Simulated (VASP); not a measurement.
# ZnO (P6_3mc) in VASP: dielectric tensor with r2SCAN

Aim: the dielectric tensor of ZnO with r2SCAN.

All numbers are computed with VASP 6.6.1; they aren't measurements. Logs are shortened: lines on timing, memory, paths and dates and some standing lists are left out, and cuts for length are marked.

### Step 1. The cell of the first run

The structure is hexagonal, space group P6_3mc (No. 186). Conventional cell: a = 3.138 Å, b = 3.138 Å, c = 5.055 Å, α = 90.00°, β = 90.00°, γ = 120.00°. Zn (site symmetry 3m) has 4 O at 1.91 to 1.92 Å within 2.5 Å. Within 2.5 Å of O (site symmetry 3m) lie 4 Zn at 1.91 to 1.92 Å.

### Step 2. Dielectric tensor, r2SCAN (strain -3.0%)

INCAR reads:

```
  PREC = Accurate
  ENCUT = 520
  EDIFF = 1E-8
  ISMEAR = 0
  SIGMA = 0.01
  LREAL = False
  LASPH = True
  NELM = 60
  ALGO = Normal
  ISIF = 2
  LWAVE = False
  LCHARG = False
  METAGGA = R2SCAN
  LMIXTAU = True
  LCALCEPS = True
```

KPOINTS reads:

```
regular mesh
0
Gamma
  9 9 4
```

POSCAR reads:

```
ZnO
1.0
    3.1382806409      0.0000000000      0.0000000000
   -1.5691403205      2.7178307592      0.0000000000
    0.0000000000      0.0000000000      5.0546232766
Zn O
2 2
Direct
    0.3333333333      0.6666666667     -0.0023477533
    0.6666666667      0.3333333333      0.4976522467
    0.3333333333      0.6666666667      0.3773477533
    0.6666666667      0.3333333333      0.8773477533
```

Potentials or basis: VASP PAW PBE potentials, release 64 (Zn, O).

On the command line:

```
$ cat potpaw_PBE.64/Zn/POTCAR potpaw_PBE.64/O/POTCAR > POTCAR
$ mpirun -np 1 vasp_std > vasp.out
```

OUTCAR:

```text
PREC = Accurate
   ENCUT = 520
   EDIFF = 1E-8
   ISMEAR = 0
   LREAL = False
   LASPH = True
   NELM = 60
   ISIF = 2
   METAGGA = R2SCAN

 ion  position               nearest neighbor table
   1  0.333  0.667  0.998-   4 1.91   4 1.91   4 1.91   3 1.92
   2  0.667  0.333  0.498-   3 1.91   3 1.91   3 1.91   4 1.92
   3  0.333  0.667  0.377-   2 1.91   2 1.91   2 1.91   1 1.92
   4  0.667  0.333  0.877-   1 1.91   1 1.91   1 1.91   2 1.92

  LATTYP: Found a hexagonal cell.
 ALAT       =     3.1382806409
 C/A-ratio  =     1.6106345655

  Lattice vectors:

 A1 = (   3.1382806409,   0.0000000000,   0.0000000000)
 A2 = (  -1.5691403205,   2.7178307592,   0.0000000000)
 A3 = (   0.0000000000,   0.0000000000,   5.0546232766)

Analysis of symmetry for initial positions (statically):
=====================================================================
 Subroutine PRICEL returns:
 Original cell was already a primitive cell.

 Routine SETGRP: Setting up the symmetry group for a
 hexagonal supercell.

 Subroutine GETGRP returns: Found 12 space group operations
 (whereof  6 operations were pure point group operations)
 out of a pool of 24 trial point group operations.

The static configuration has the point symmetry C_3v.
 The point group associated with its full space group is C_6v.

Analysis of symmetry for dynamics (positions and initial velocities):
=====================================================================
 Subroutine PRICEL returns:
 Original cell was already a primitive cell.

 Routine SETGRP: Setting up the symmetry group for a
 hexagonal supercell.

 Subroutine GETGRP returns: Found 12 space group operations
 (whereof  6 operations were pure point group operations)
 out of a pool of 24 trial point group operations.

The dynamic configuration has the point symmetry C_3v.
 The point group associated with its full space group is C_6v.

 Subroutine INISYM returns: Found 12 space group operations
 (whereof  6 operations are pure point group operations),
 and found     1 'primitive' translations

----------------------------------------------------------------------------------------

                                     Primitive cell

  volume of cell :      43.1125

  direct lattice vectors                    reciprocal lattice vectors
     3.138280641  0.000000000  0.000000000     0.318645817  0.183970248  0.000000000
    -1.569140321  2.717830759  0.000000000     0.000000000  0.367940497  0.000000000
     0.000000000  0.000000000  5.054623277     0.000000000  0.000000000  0.197838681

  length of vectors
     3.138280641  3.138280641  5.054623277     0.367940497  0.367940497  0.197838681

  position of ions in fractional coordinates (direct lattice)
     0.333333333  0.666666667  0.997652247
     0.666666667  0.333333333  0.497652247
     0.333333333  0.666666667  0.377347753
     0.666666667  0.333333333  0.877347753

  ion indices of the primitive-cell ions
   primitive index   ion index
                 1           1
                 2           2
                 3           3
                 4           4

----------------------------------------------------------------------------------------

 KPOINTS: regular mesh

Automatic generation of k-mesh.
 Grid dimensions read from file:
 generate k-points for:    9    9    4

 Generating k-lattice:

  Cartesian coordinates                     Fractional coordinates (reciprocal lattice)
     0.035405091  0.020441139  0.000000000     0.111111111  0.000000000  0.000000000
     0.000000000  0.040882277  0.000000000     0.000000000  0.111111111  0.000000000
     0.000000000  0.000000000  0.049459670     0.000000000  0.000000000  0.250000000

  Length of vectors
     0.040882277  0.040882277  0.049459670

  Shift w.r.t. Gamma in fractional coordinates (k-lattice)
     0.000000000  0.000000000  0.000000000

 Subroutine IBZKPT returns following result:
 ===========================================

 Found     36 irreducible k-points:

 Following reciprocal coordinates:
            Coordinates               Weight
  0.000000  0.000000  0.000000      1.000000
  0.111111 -0.000000  0.000000      6.000000
  0.222222  0.000000  0.000000      6.000000
  0.333333 -0.000000  0.000000      6.000000
  0.444444  0.000000  0.000000      6.000000
  0.111111  0.111111  0.000000      6.000000
[... 16 lines left out ...]
  0.333333  0.222222  0.250000     24.000000
  0.333333  0.333333  0.250000      4.000000
 [... further k-points ...]
   k-points           NKPTS =     36   k-points in BZ     NKDIM =     36   number of bands    NBANDS=     22
   number of dos      NEDOS =    301   number of ions     NIONS =      4
   total plane-waves  NPLWV =  23040
   dimension x,y,z NGX =    24 NGY =   24 NGZ =   40
   dimension x,y,z NGXF=    48 NGYF=   48 NGZF=   80
   ions per type =               2   2
   NGX,Y,Z   is equivalent  to a cutoff of  12.71, 12.71, 13.16 a.u.
   NGXF,Y,Z  is equivalent  to a cutoff of  25.43, 25.43, 26.31 a.u.
 SYSTEM =  unknown system
   PREC   = accura    normal or accurate (medium, high low for compatibility)
   ISTART =      0    job   : 0-new  1-cont  2-samecut
   ICHARG =      2    charge: 1-file 2-atom 10-const
   ISPIN  =      1    spin polarized calculation?
   LNONCOLLINEAR =      F non collinear calculations
   LSORBIT =      F    spin-orbit coupling
   LASPH  =      T    aspherical Exc in radial PAW
   ENCUT  =  520.0 eV  38.22 Ry    6.18 a.u.   5.84  5.84  9.40*2*pi/ulx,y,z
   NELM   =     60;   NELMIN=  2; NELMDL= -5     # of ELM steps
   EDIFF  = 0.1E-07   stopping-criterion for ELM
   LREAL  =      F    real-space projection
   EDIFFG = 0.1E-06   stopping-criterion for IOM
   NSW    =      0    number of steps for IOM
   IBRION =     -1    ionic relax: 0-MD 1-quasi-New 2-CG
   NFREE  =      0    steps in history (QN), initial steepest desc. (CG)
   ISIF   =      2    stress and relaxation
   ISYM   =      2    0-nonsym 1-usesym 2-fastsym
   POTIM  = 0.5000    time-step for ionic-motion
   TEBEG  =    0.0;   TEEND  =   0.0 temperature during run
   PSTRESS=    0.0 pullay stress
   NELECT =      36.0000    total number of electrons
   NUPDOWN=      -1.0000    fix difference up-down
   EMIN   =  10.00;   EMAX   =-10.00  energy-range for DOS
   EFERMI =   0.00;   METHOD = LEGACY
   ISMEAR =     0;   SIGMA  =   0.01  broadening in eV -4-tet -1-fermi 0-gaus
   EFERMI_NEDOS =   21; number of points for ismear=-14 and -15
   IALGO  =     38    algorithm
   IMIX   =      4    mixing-type and parameters
     AMIX     =   0.40;   BMIX     =  1.00
     AMIX_MAG =   1.60;   BMIX_MAG =  1.00
  volume/ion in A,a.u.               =      10.78        72.73
  Fermi-wavevector in a.u.,A,eV,Ry     =   1.541611  2.913222 32.335103  2.376563
  Thomas-Fermi vector in A             =   2.647532
   LORBIT       =      0    0 simple, 1 ext, 2 COOP (PROOUT), +10 PAW based schemes
   METAGGA = R2SCAN    functional components
   LHFCALC =     F    Hartree Fock is set to
   AEXX    =    0.0000 exact exchange contribution
   IVDW    =     0    specifies the selected vdW correction
   LEPSILON=     F    determine dielectric tensor
   LRPA    =     F    only Hartree local field effects (RPA)
   LRPA       =     F
 non-spin polarized calculation
 Gauss-broadening in eV      SIGMA  =   0.01
  energy-cutoff  :      520.00
  volume of cell :       43.11
 maximum number of plane-waves:      1182
 NGX is ok and might be reduce to    24
   NGX = 11   NGY = 11   NGZ = 19

 Total electronic dipole moment: p[elc]=(     0.00000    -0.00000    -5.01344 ) |e| Angst

 number of electron      35.9999967 magnetization

 Free energy of the ion-electron system (eV)
  ---------------------------------------------------
  ext. energy  EPLUGINS =         0.00000000
  ---------------------------------------------------
  free energy    TOTEN  =       -36.03400764 eV

  energy without entropy =      -36.03400764  energy(sigma->0) =      -36.03400764

 E-fermi :   1.8852     XC(G=0): -12.2525

 val. band max:        1.8202751513   @ k =   0.0000   0.0000   0.0000
 cond. band min:   10000.0000000000   @ k =   0.0000   0.0000   0.0000
 fundamental gap:   9998.1797248487
 Fermi energy:         1.8851659424

 k-point     1 :       0.0000    0.0000    0.0000
  band No.  band energies     occupation
      1     -18.1461      2.00000
      2     -17.3038      2.00000
      3      -4.7287      2.00000
      4      -4.5707      2.00000
      5      -4.5706      2.00000
      6      -4.4971      2.00000
[... 14 lines left out ...]
     21   10000.0000      0.00000
     22   10000.0000      0.00000

 k-point     2 :       0.1111   -0.0000    0.0000
  band No.  band energies     occupation
      1     -18.0678      2.00000
      2     -17.2688      2.00000
      3      -4.6896      2.00000
      4      -4.5926      2.00000
      5      -4.5233      2.00000
      6      -4.4507      2.00000
[... 14 lines left out ...]
     21   10000.0000      0.00000
     22   10000.0000      0.00000

 k-point     3 :       0.2222    0.0000    0.0000
  band No.  band energies     occupation
      1     -17.8581      2.00000
      2     -17.1851      2.00000
      3      -4.8739      2.00000
      4      -4.4892      2.00000
      5      -4.4100      2.00000
      6      -4.3312      2.00000
[... 14 lines left out ...]
     21   10000.0000      0.00000
     22   10000.0000      0.00000
[... 476 lines left out ...]
 k-point    23 :       0.3333    0.2222    0.2500
  band No.  band energies     occupation
      1     -17.2444      2.00000
      2     -17.1127      2.00000
      3      -4.7572      2.00000
      4      -4.6287      2.00000
      5      -4.3182      2.00000
      6      -4.1050      2.00000
[... 14 lines left out ...]
     21   10000.0000      0.00000
     22   10000.0000      0.00000

 k-point    24 :       0.3333    0.3333    0.2500
  band No.  band energies     occupation
      1     -17.1478      2.00000
      2     -17.1478      2.00000
      3      -4.5761      2.00000
      4      -4.4413      2.00000
      5      -4.4413      2.00000
      6      -4.1134      2.00000
[... 14 lines left out ...]
     21   10000.0000      0.00000
     22   10000.0000      0.00000

 [... further k-points ...]

------------------------ aborting loop because EDIFF is reached ----------------------------------------

            Ionic dipole moment: p[ion]=(     0.00000     0.00000    37.76727 ) |e| Angst

 Total electronic dipole moment: p[elc]=(     0.00000     0.00000    -5.00598 ) |e| Angst

 MACROSCOPIC STATIC DIELECTRIC TENSOR (including local field effects)
 ------------------------------------------------------
           4.102833    -0.000000     0.000000
          -0.000000     4.102833     0.000000
           0.000000    -0.000000     4.128979
 ------------------------------------------------------

 PIEZOELECTRIC TENSOR (including local field effects) (e Angst)
          XX          YY          ZZ          XY          YZ          ZX
  --------------------------------------------------------------------------------
  x     0.00000     0.00000    -0.00000    -0.00000    -0.00000     1.02982
  y     0.00000    -0.00000     0.00000     0.00000     1.03003    -0.00000
  z     0.95304     0.95304    -1.95505    -0.00000     0.00000     0.00000

 PIEZOELECTRIC TENSOR (including local field effects) (C/m^2)
          XX          YY          ZZ          XY          YZ          ZX
  --------------------------------------------------------------------------------
  x     0.00000     0.00000    -0.00000    -0.00000    -0.00000     0.38271
  y     0.00000    -0.00000     0.00000     0.00000     0.38279    -0.00000
  z     0.35417     0.35417    -0.72655    -0.00000     0.00000     0.00000

 BORN EFFECTIVE CHARGES (including local field effects) (in |e|, cummulative output)
 ---------------------------------------------------------------------------------
 ion    1
    1     2.02507    -0.00000     0.00000
    2    -0.00000     2.02507     0.00000
    3    -0.00000    -0.00000     2.08205
 ion    2
    1     2.02507    -0.00000     0.00000
    2    -0.00000     2.02507     0.00000
    3     0.00000     0.00000     2.08205
 ion    3
    1    -2.02507     0.00000     0.00000
    2     0.00000    -2.02507    -0.00000
    3    -0.00000     0.00000    -2.08205
 ion    4
    1    -2.02507     0.00000     0.00000
    2     0.00000    -2.02507     0.00000
    3     0.00000     0.00000    -2.08205

  FORCE on cell =-STRESS in cart. coord.  units (eV):
  Direction    XX          YY          ZZ          XY          YZ          ZX
  --------------------------------------------------------------------------------------
  -------------------------------------------------------------------------------------
  Total        4.9502298      4.9502298      4.9199770     -0.0000000      0.0000000      0.0000000
  in kB      183.9640510    183.9640510    182.8397753     -0.0000000      0.0000000      0.0000000
  external PRESSURE =     183.5892924 kB  Pullay stress =       0.0000000 kB

 VOLUME and BASIS-vectors are now :
 -----------------------------------------------------------------------------
  energy-cutoff  :      520.00
  volume of cell :       43.11
      direct lattice vectors                 reciprocal lattice vectors
     3.138280641  0.000000000  0.000000000     0.318645817  0.183970248  0.000000000
    -1.569140321  2.717830759  0.000000000     0.000000000  0.367940497  0.000000000
     0.000000000  0.000000000  5.054623277     0.000000000  0.000000000  0.197838681

 POSITION                                       TOTAL-FORCE (eV/Angst)
 -----------------------------------------------------------------------------------
     -0.00000      1.81189      5.04276        -0.000000      0.000000      0.001206
      1.56914      0.90594      2.51544         0.000000     -0.000000      0.001206
     -0.00000      1.81189      1.90735        -0.000000     -0.000000     -0.001206
      1.56914      0.90594      4.43466        -0.000000      0.000000     -0.001206
 -----------------------------------------------------------------------------------
    total drift:                               -0.000000     -0.000000     -0.044265

  FREE ENERGIE OF THE ION-ELECTRON SYSTEM (eV)
  ---------------------------------------------------
  free  energy   TOTEN  =       -36.0340076356 eV

  energy  without entropy=      -36.0340076356  energy(sigma->0) =      -36.03400764
```

Run time: 80 min. Hardware: 1 thread of Intel Xeon 8259CL, shared host; peak memory 0.68 GiB.

What came out:

| Property | Result |
| --- | --- |
| Band gap on the k mesh | 1.37 eV |
| Electronic dielectric tensor (diagonal) | 4.10, 4.10, 4.13 |
| Born charges (mean of the diagonal) | Zn +2.04; O -2.04 e |

Electronic dielectric tensor:
```
4.10 0.00 0.00
0.00 4.10 0.00
0.00 0.00 4.13
```

Born effective charge tensors (e):
atom 1, Zn
```
2.03 0.00 0.00
0.00 2.03 0.00
0.00 0.00 2.08
```
atom 2, Zn
```
2.03 0.00 0.00
0.00 2.03 0.00
0.00 0.00 2.08
```
atom 3, O
```
-2.03  0.00  0.00
 0.00 -2.03  0.00
 0.00  0.00 -2.08
```
atom 4, O
```
-2.03  0.00  0.00
 0.00 -2.03  0.00
 0.00  0.00 -2.08
```

Dipole moments of the cell (e·Å, modulo the quantum; the electronic one includes what the last applied field induces): ionic 0.000, 0.000, 37.767; electronic 0.000, 0.000, -5.006

Caveat: the cell differs from its parent crystal (strain -3.0%); the PAW data sets were made with another functional, which shifts forces and pressure a little.

Where the log of VASP gives a gap of about 10000 eV, its empty bands hold a placeholder energy. The results here don't use that gap.

A second look at the settings:

The output of the VASP run above holds a warning:

```
One or more components of EFIELD_PEAD are too large for comfort. In
all probability, you are too near to the onset of Zener tunneling.
Possible SOLUTIONS:
) Choose a smaller electric field.
) Use a less dense grid of k-points.
```

The finite field is too strong for this gap and k mesh. Near the onset of Zener tunnelling the polarised state is no longer stable, and the response needn't be linear. A weaker field also needs a tight EDIFF, as the signal shrinks with it.

The run was repeated with this line in the INCAR, all else as before:

```
EFIELD_PEAD = 0.002 0.002 0.002
```

The warning no longer appears.

|  | first run | second run |
| --- | --- | --- |
| electronic dielectric constant, mean of the diagonal | 4.11 | 4.04 |
| largest Born charge in size, mean of the diagonal (e) | 2.04 | 2.04 |

With the change the dielectric constant falls by 0.07 (1.7 %). The weaker field's signal is nearer the noise of the electronic convergence, so the difference is a guide to the uncertainty rather than a correction.

Both runs used VASP 6.6.1, the later one in a build with local bug fixes that don't change this comparison. The second took 30 min on one core of an Intel Xeon 6975P-C, on a shared host.
